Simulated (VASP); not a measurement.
A run of VASP 6.6.1 is set up as follows.

Contents of POSCAR:

```
PbF2
1.0
    0.0000000000      2.9636600000      2.9636600000
    2.9636600000      0.0000000000      2.9636600000
    2.9636600000      2.9636600000      0.0000000000
Pb F
1 2
Direct
    0.0000000000      0.0000000000      0.0000000000
    0.7500000000      0.7500000000      0.7500000000
    0.2500000000      0.2500000000      0.2500000000
```

Contents of INCAR.step1:

```
PREC     = Accurate       # precision mode
ENCUT    = 500            # plane-wave cutoff, eV
EDIFF    = 1E-8           # SCF threshold, eV
ISMEAR   = 0              # smearing method
SIGMA    = 0.01           # smearing width, eV
LREAL    = False          # projectors in reciprocal space
LASPH    = True           # aspherical terms in the spheres
NELM     = 100            # most SCF steps
ALGO     = Normal         # electronic algorithm
LWAVE    = True           # write WAVECAR
LCHARG   = False          # write CHGCAR
```

File INCAR.step2:

```
PREC     = Accurate       # precision mode
ENCUT    = 500            # plane-wave cutoff, eV
EDIFF    = 1E-8           # SCF threshold, eV
ISMEAR   = 0              # smearing method
SIGMA    = 0.01           # smearing width, eV
LREAL    = False          # projectors in reciprocal space
LASPH    = True           # aspherical terms in the spheres
NELM     = 1              # most SCF steps
ALGO     = Exact          # electronic algorithm
LWAVE    = True           # write WAVECAR
LCHARG   = False          # write CHGCAR
NBANDS   = 133            # bands
LOPTICS  = True           # frequency-dependent dielectric function
ISTART   = 1
```

The input INCAR.step3:

```
PREC     = Accurate       # precision mode
ENCUT    = 500            # plane-wave cutoff, eV
EDIFF    = 1E-8           # SCF threshold, eV
ISMEAR   = 0              # smearing method
SIGMA    = 0.01           # smearing width, eV
LREAL    = False          # projectors in reciprocal space
LASPH    = True           # aspherical terms in the spheres
ALGO     = EVGW0          # electronic algorithm
LWAVE    = False          # write WAVECAR
LCHARG   = False          # write CHGCAR
NELMGW   = 1            
NBANDS   = 133            # bands
ENCUTGW  = 100            # cutoff of the response function
NOMEGA   = 64             # frequency points
PRECFOCK = Fast         
ISTART   = 1            
NBANDSGW = 23
```

File KPOINTS:

```
Automatic mesh
0
Gamma
  4 4 4
```

Potentials or basis: VASP PAW LDA potentials, release 64 (Pb_d_GW, F_GW).

Command:

```sh
$ cat potpaw_LDA.64/Pb_d_GW/POTCAR potpaw_LDA.64/F_GW/POTCAR > POTCAR
$ cp INCAR.step1 INCAR
$ mpirun -np 1 vasp_std > vasp.out
$ cp INCAR.step2 INCAR
$ mpirun -np 1 vasp_std > vasp.out
$ cp INCAR.step3 INCAR
$ mpirun -np 1 vasp_std > vasp.out
```

(1) Predict the quasiparticle gap.

(2) What does it give for the least direct quasiparticle gap?

(3) Estimate the band gap on the k mesh, mean-field level.

Answers

(1) 6.56 eV.

(2) 6.84 eV.

(3) 4.23 eV, indirect (least direct gap 4.38 eV).

Caveat: the k mesh is coarse (spacing up to 0.46 Å⁻¹), so the values aren't converged; screening cutoff and mesh are small and nothing is extrapolated, so the quasiparticle values aren't converged; spin-orbit coupling is left out, which as a rule narrows the gap of such compounds by several tenths of an eV.

A closer look at the VASP input:

There is a fault in the input of the VASP run above. The frequency grid, with NOMEGA = 64 and OMEGAMAX left to VASP, is too coarse.

So the calculation was run again with these lines in the INCAR, all else as before:

```
NOMEGA = 96
OMEGAMAX = 30
```

A third run, with NOMEGA = 192, tests whether that is enough.

|  | first run | second run | third run |
| --- | --- | --- | --- |
| quasiparticle gap (eV) | 6.56 | 6.16 | 6.15 |
| least direct quasiparticle gap (eV) | 6.84 | 6.46 | 6.45 |

The coarse grid made the gap 0.40 eV wider than the second run's. Refining further moves it by only 0.01 eV, so about 6.15 eV is the value to keep from these settings. The k mesh, the bands and the response cutoff are unchanged, so this says nothing about their convergence.

All runs used VASP 6.6.1, the later ones in a build with local bug fixes that don't change this comparison. The second took 242 s on one core of an Intel Xeon 6975P-C, on a shared host.
